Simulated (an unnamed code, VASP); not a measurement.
# SiO2 (P3_121) in two plane-wave programs

Wanted: the spread between two codes on one cell, functional and k mesh. The cell is taken from a series of runs on this material, whose earlier steps may have relaxed, scaled, displaced or heated it; both programs get it as it stands.

Calculated with the unnamed code; plane waves, with VASP 6.6.1 beside it; HSE06 form with 30 % exact exchange.

### 1. Starting point

The structure is trigonal, space group P3_121 (No. 152). The conventional cell has a = 4.948 Å, b = 4.948 Å, c = 5.441 Å, α = 90.00°, β = 90.00°, γ = 120.00°. Si has 4 O at 1.62 Å nearest. Nearest to O lie 2 Si at 1.62 Å. Farther neighbours and most contacts between anions are not listed.

### 2. VASP: single point, HSE06 form with 30 % exact exchange

A single point takes one fixed geometry, so differences don't come from the geometry; what else differs is listed under the comparison.

Lines of VASP's logs that name or quote its potential files are left out.

The run reads the wave functions of an earlier VASP run, which isn't shown here.

File INCAR:

```
SYSTEM = SiO2
PREC = Accurate
ENCUT = 520
EDIFF = 1E-06
NELM = 100
ISMEAR = 0
SIGMA = 0.01
LREAL = .FALSE.
ALGO = Normal
LHFCALC = .TRUE.
AEXX = 0.3
GGA = PE
HFSCREEN = 0.208
LASPH = .TRUE.
NBANDS = 66
PRECFOCK = Fast
LORBIT = 11
LWAVE = .FALSE.
LCHARG = .FALSE.
ISIF = 2
ISYM = 0
```

File POSCAR:

```
SiO2
1.0
    4.9484137300      0.0000000000      0.0000000000
   -2.4742068700      4.2854520000      0.0000000000
    0.0000000000      0.0000000000     10.8826433400
Si O
6 12
Direct
    0.5297200000      0.5297200000      0.0000000000
    0.0000000000      0.4702800000      0.3333300000
    0.4702900000      0.0000000000      0.1666700000
    0.5297200000      0.5297200000      0.5000000000
    0.0000000000      0.4702800000      0.8333300000
    0.4702900000      0.0000000000      0.6666700000
    0.2670800000      0.4124900000      0.3926900000
    0.5875100000      0.8546000000      0.0593600000
    0.1454000000      0.7329200000      0.2260300000
    0.4124900000      0.2670800000      0.1073100000
    0.7329200000      0.1454100000      0.2739700000
    0.8546000000      0.5875100000      0.4406400000
    0.2670800000      0.4124900000      0.8926900000
    0.5875100000      0.8546000000      0.5593600000
    0.1454000000      0.7329200000      0.7260300000
    0.4124900000      0.2670800000      0.6073100000
    0.7329200000      0.1454100000      0.7739700000
    0.8546000000      0.5875100000      0.9406400000
```

File KPOINTS:

```
Automatic mesh
0
Gamma
2 2 1
0.25 0.25 0.25
```

The projector-augmented-wave data sets are Si and O (PBE family, release 64).

Run with:

```console
export OMP_NUM_THREADS=3
mpirun -np 1 vasp_std
```

Numbers of over 12 decimals in the logs are rounded to 6 here.

The log of the run:

```text
[banner, memory and clock lines left out]
running    1 mpi-ranks, on    1 nodes
 distrk:  each k-point on    1 cores,    1 groups
 distr:  one band on    1 cores,    1 groups
 Offloading initialized ...    1 GPUs detected
 POSCAR found type information on POSCAR SiO
 POSCAR found :  2 types and      18 ions
|                                                                             |
|               ----> ADVICE to this user running VASP <----                  |
|                                                                             |
|     You have a (more or less) 'large supercell' and for larger cells it     |
|     might be more efficient to use real-space projection operators.         |
|     Therefore, try LREAL= Auto in the INCAR file.                           |
|     Mind: For very accurate calculation, you might also keep the            |
|     reciprocal projection scheme (i.e. LREAL=.FALSE.).                      |
|                                                                             |

 LDA part: xc-table for (Slater+PW92), standard interpolation
|                                                                             |
|           W    W    AA    RRRRR   N    N  II  N    N   GGGG   !!!           |
|           W    W   A  A   R    R  NN   N  II  NN   N  G    G  !!!           |
|           W    W  A    A  R    R  N N  N  II  N N  N  G       !!!           |
|           W WW W  AAAAAA  RRRRR   N  N N  II  N  N N  G  GGG   !            |
|           WW  WW  A    A  R   R   N   NN  II  N   NN  G    G                |
|           W    W  A    A  R    R  N    N  II  N    N   GGGG   !!!           |
|                                                                             |
|     Your generating k-point grid is not commensurate with the symmetry      |
|     of the lattice. This can cause slow convergence with respect to         |
|     k-points for HF-type calculations.                                      |
|     Suggested SOLUTIONS:                                                    |
|      ) If not already the case, use automatic k-point generation,           |
|      ) and/or shift your grid to Gamma (G) (e.g. required for               |
|        hexagonal, fcc, and fcc-orthorhombic lattices).                      |
|      ) and/or set KBLOWUP = .FALSE.                                         |
|                                                                             |

 found WAVECAR, reading the header
 POSCAR, INCAR and KPOINTS ok, starting setup
 FFT: planning ... GRIDC
 FFT: planning ... GRID_SOFT
 FFT: planning ... GRID
 reading WAVECAR
 the WAVECAR file was read successfully
 initial charge from wavefunction
 entering main loop
       N       E                     dE             d eps       ncg     rms          rms(c)
DAV:   1    -0.181473923356E+03   -0.18147E+03   -0.37420E+00  3600   0.959E+00    0.929E+00
DAV:   2    -0.181512123233E+03   -0.38200E-01   -0.16576E-01  3840   0.160E+00    0.702E+00
DAV:   3    -0.181498277735E+03    0.13845E-01   -0.12538E-02  3840   0.429E-01    0.423E+00
DAV:   4    -0.181495165712E+03    0.31120E-02   -0.49389E-03  3840   0.245E-01    0.242E+00
DAV:   5    -0.181494258881E+03    0.90683E-03   -0.64208E-04  3840   0.113E-01    0.136E+00
DAV:   6    -0.181493937827E+03    0.32105E-03   -0.18690E-04  3840   0.750E-02    0.769E-01
DAV:   7    -0.181493847066E+03    0.90762E-04   -0.55947E-05  3840   0.430E-02    0.436E-01
DAV:   8    -0.181493820361E+03    0.26705E-04   -0.13676E-05  3840   0.209E-02    0.248E-01
DAV:   9    -0.181493813235E+03    0.71257E-05   -0.51784E-06  3824   0.115E-02    0.141E-01
DAV:  10    -0.181493811879E+03    0.13568E-05   -0.16592E-06  2656   0.676E-03    0.800E-02
DAV:  11    -0.181493811946E+03   -0.67679E-07   -0.76940E-07  2488   0.502E-03
   1 F= -.18149381E+03 E0= -.18149381E+03  d E =-.744218E-13
```

OUTCAR, selected parts (step 2):

```text
ion  position               nearest neighbor table
   1  0.530  0.530  0.000-  18 1.62   8 1.62  13 1.62  10 1.62   3 3.08   5 3.08   5 3.08   3 3.08

 Found     24 irreducible k-points:

   k-points           NKPTS =     24   k-points in BZ     NKDIM =     48   number of bands    NBANDS=     66

   dimension x,y,z NGX =    40 NGY =   40 NGZ =   84
   dimension x,y,z NGXF=    80 NGYF=   80 NGZF=  168

   ENCUT  =  520.0 eV  38.22 Ry    6.18 a.u.   9.20  9.20 20.23*2*pi/ulx,y,z

   NELECT =      96.0000    total number of electrons

 k-points in reciprocal lattice and weights: Automatic mesh
   0.12500000  0.12500000  0.25000000       0.042
  -0.12500000  0.25000000  0.25000000       0.042
  -0.25000000  0.12500000  0.25000000       0.042
  -0.12500000 -0.12500000  0.25000000       0.042
   0.12500000 -0.25000000  0.25000000       0.042
   0.25000000 -0.12500000  0.25000000       0.042
  -0.37500000  0.12500000  0.25000000       0.042
  -0.12500000 -0.25000000  0.25000000       0.042
   0.25000000 -0.37500000  0.25000000       0.042
[...]
-0.37500000 -0.25000000  0.25000000       0.042
   0.25000000  0.37500000  0.25000000       0.042

  exchange ACFDT corr.  =         0.00000000  see jH, gK, PRB 81, 115126

 average (electrostatic) potential at core
       1 -82.3951       2 -82.3947       3 -82.3948       4 -82.3951       5 -82.3947
       6 -82.3948       7 -65.1369       8 -65.1371       9 -65.1370      10 -65.1368
      11 -65.1373      12 -65.1368      13 -65.1370      14 -65.1371      15 -65.1370
      16 -65.1368      17 -65.1374      18 -65.1369

 E-fermi :  -0.6773

 k-point     1 :       0.1250    0.1250    0.2500
  band No.  band energies     occupation
    ...
     44      -1.2677      2.00000
     45      -1.0283      2.00000
     46      -0.9778      2.00000
     47      -0.8010      2.00000
     48      -0.7690      2.00000
     49       8.2140      0.00000
     50       9.1377      0.00000
     51      10.4075      0.00000
     52      10.7689      0.00000
     53      10.8346      0.00000
    ...

 k-point     2 :      -0.1250    0.2500    0.2500
  band No.  band energies     occupation
    ...
     44      -1.2676      2.00000
     45      -1.0283      2.00000
     46      -0.9779      2.00000
     47      -0.8010      2.00000
     48      -0.7690      2.00000
     49       8.2140      0.00000
     50       9.1377      0.00000
     51      10.4076      0.00000
     52      10.7689      0.00000
     53      10.8346      0.00000
    ...

 k-point     3 :      -0.2500    0.1250    0.2500
  band No.  band energies     occupation
    ...
     44      -1.2675      2.00000
     45      -1.0283      2.00000
     46      -0.9779      2.00000
     47      -0.8011      2.00000
     48      -0.7690      2.00000
     49       8.2140      0.00000
     50       9.1377      0.00000
     51      10.4075      0.00000
     52      10.7690      0.00000
     53      10.8347      0.00000
    ...

  Total       -5.4774531     -5.2198152     -5.3546854      0.2228895      0.0021696      0.0025563
  in kB      -38.0270130    -36.2383715    -37.1747029      1.5474017      0.0150621      0.0177473
  external PRESSURE =     -37.1466958 kB  Pullay stress =       0.0000000 kB

  energy-cutoff  :      520.00
  volume of cell :      230.78
      direct lattice vectors                 reciprocal lattice vectors
     4.948413730  0.000000000  0.000000000     0.202084962  0.116673807 -0.000000000
    -2.474206870  4.285452000  0.000000000     0.000000000  0.233347614  0.000000000
     0.000000000  0.000000000 10.882643340     0.000000000 -0.000000000  0.091889440

 POSITION                                       TOTAL-FORCE (eV/Angst)
 -----------------------------------------------------------------------------------
      1.31064      2.27009      0.00000         0.017900      0.030327      0.000041
     -1.16357      2.01536      3.62751         0.017543     -0.030607      0.001328
      2.32719      0.00000      1.81381        -0.038164     -0.000655     -0.001060
      1.31064      2.27009      5.44132         0.017900      0.030327      0.000029
     -1.16357      2.01536      9.06883         0.017543     -0.030606      0.001333
      2.32719      0.00000      7.25513        -0.038164     -0.000655     -0.001067
      0.30104      1.76771      4.27351        -0.133595      0.269636      0.170254
      0.79279      3.66235      0.64599        -0.165047     -0.253114      0.168350
     -1.09390      3.14089      2.45980         0.302030     -0.016327      0.167674
      1.38036      1.14456      1.16782         0.300717      0.018747     -0.170059
      3.26702      0.62315      2.98152        -0.165004      0.251785     -0.167876
      2.77529      2.51775      4.79533        -0.136378     -0.269791     -0.168646
      0.30104      1.76771      9.71483        -0.133596      0.269637      0.170248
      0.79279      3.66235      6.08732        -0.165050     -0.253114      0.168359
     -1.09390      3.14089      7.90113         0.302030     -0.016329      0.167674
      1.38036      1.14456      6.60914         0.300718      0.018745     -0.170052
      3.26702      0.62315      8.42284        -0.165004      0.251786     -0.167876
      2.77529      2.51775     10.23665        -0.136377     -0.269792     -0.168654
 -----------------------------------------------------------------------------------
    total drift:                               -0.000000     -0.000008      0.000003

  FREE ENERGIE OF THE ION-ELECTRON SYSTEM (eV)
  ---------------------------------------------------
  free  energy   TOTEN  =      -181.4938119462 eV

  energy  without entropy=     -181.4938119462  energy(sigma->0) =     -181.49381195

 total charge
# of ion       s       p       d       tot
------------------------------------------
    1        0.651   0.997   0.000   1.648
    2        0.651   0.998   0.000   1.648
    3        0.651   0.998   0.000   1.648
    4        0.651   0.997   0.000   1.648
    5        0.651   0.998   0.000   1.648
    6        0.651   0.998   0.000   1.648
    7        1.556   3.724   0.000   5.280
    8        1.556   3.724   0.000   5.280
    9        1.556   3.724   0.000   5.280
   10        1.556   3.724   0.000   5.280
   11        1.556   3.724   0.000   5.280
   12        1.556   3.724   0.000   5.280
   13        1.556   3.724   0.000   5.280
   14        1.556   3.724   0.000   5.280
   15        1.556   3.724   0.000   5.280
   16        1.556   3.724   0.000   5.280
   17        1.556   3.724   0.000   5.280
   18        1.556   3.724   0.000   5.280
--------------------------------------------------
tot         22.577  50.671   0.000  73.248

[... 3 further parts left out ...]
```

The run ends at a pressure of -3.71 GPa, with forces up to 0.35 eV/Å.

### Rerun: the electronic cycle stopped too early and VASP summed other k points than those typed

The electronic cycle of VASP's single point in step 2 ended like this:

```text
DAV:   9    -0.181493813235E+03    0.71257E-05   -0.51784E-06  3824   0.115E-02    0.141E-01
DAV:  10    -0.181493811879E+03    0.13568E-05   -0.16592E-06  2656   0.676E-03    0.800E-02
DAV:  11    -0.181493811946E+03   -0.67679E-07   -0.76940E-07  2488   0.502E-03
```

It met EDIFF = 1e-06 eV while the density's residual, rms(c) in the last column, was still 0.008. EDIFF only tests the change in energy from one step to the next, and that can pause while the density is still moving.

The log of the same run has this warning:

```text
 -----------------------------------------------------------------------------
|                                                                             |
|           W    W    AA    RRRRR   N    N  II  N    N   GGGG   !!!           |
|           W    W   A  A   R    R  NN   N  II  NN   N  G    G  !!!           |
|           W    W  A    A  R    R  N N  N  II  N N  N  G       !!!           |
|           W WW W  AAAAAA  RRRRR   N  N N  II  N  N N  G  GGG   !            |
|           WW  WW  A    A  R   R   N   NN  II  N   NN  G    G                |
|           W    W  A    A  R    R  N    N  II  N    N   GGGG   !!!           |
|                                                                             |
|     Your generating k-point grid is not commensurate with the symmetry      |
|     of the lattice. This can cause slow convergence with respect to         |
|     k-points for HF-type calculations.                                      |
|     Suggested SOLUTIONS:                                                    |
|      ) If not already the case, use automatic k-point generation,           |
|      ) and/or shift your grid to Gamma (G) (e.g. required for               |
|        hexagonal, fcc, and fcc-orthorhombic lattices).                      |
|      ) and/or set KBLOWUP = .FALSE.                                         |
|                                                                             |
 -----------------------------------------------------------------------------
```

KPOINTS asks for a 2×2×1 mesh shifted by a quarter step, which is 4 points. The lattice's rotations don't map that mesh onto itself, and even with ISYM = 0 VASP adds its images, so it ran on 24 points. The two programs therefore didn't have the same mesh.

The rerun has a tighter EDIFF and sets ISYM = -1, which keeps the points as typed. It starts from fresh semilocal orbitals, as the first run did. Changes to INCAR:

```diff
-EDIFF = 1E-06
+EDIFF = 1E-09
-NELM = 100
+NELM = 300
-ISYM = 0
+ISYM = -1
```

VASP rounds the bands to 96 for these ranks. Started by `mpirun -np 32 vasp_std`, it ends with:

```text
DAV:  21    -0.181556015156E+03   -0.32330E-08   -0.90227E-11   896   0.448E-05    0.169E-04
DAV:  22    -0.181556015158E+03   -0.22546E-08   -0.32848E-11   800   0.324E-05    0.102E-04
DAV:  23    -0.181556015159E+03   -0.88124E-09    0.41320E-11   736   0.250E-05
   1 F= -.18155602E+03 E0= -.18155602E+03  d E =-.283214E-70
```

The runs side by side:

| run | EDIFF (eV) | last rms(c) | k points | energy (eV) | pressure (GPa) | largest force (eV/Å) |
| --- | --- | --- | --- | --- | --- | --- |
| first run | 1e-06 | 8.0e-03 | 24 | -181.4938 | -3.71 | 0.346 |
| test | 1e-08 | 4.6e-05 | 4 | -181.5560 | -3.81 | 0.346 |
| rerun | 1e-09 | 1.0e-05 | 4 | -181.5560 | -3.81 | 0.346 |

The last two rows agree within 0.0001 eV, 0.01 GPa and 0.001 eV/Å, so these results are converged in these settings to about that. The warning on the mesh is gone from the rerun's log. The first run was on 1 × NVIDIA H100 80GB HBM3 (shared with other runs) with 1 MPI rank × 3 threads of AMD EPYC 7R13 (Zen 3), shared host. The new runs used another build of VASP 6.6.1, on 32 MPI ranks of AMD EPYC (Zen 3) in a virtual machine, shared host.

The energy goes from -181.4938 to -181.5560 eV. Single force components change by up to 0.004 eV/Å. The rerun's values are the ones to compare with the unnamed code's, although the first run had more k points.

(Continued in part 2 of 2.)

[Lines on the potential files, build, host, timing and source positions are cut from VASP's logs without a mark.]

[Logs are printed without paths, hosts, clocks, repeated set-up lines and the standing remarks that a program may print on its own settings, such as how far it seeks lower states.]

[Hosts, paths, dates, database ids (printed as entryN), source tags and the programs' standing remarks are cut or masked in the printed files.]

[VASP runs that did not converge can be left out without a line of their own.]
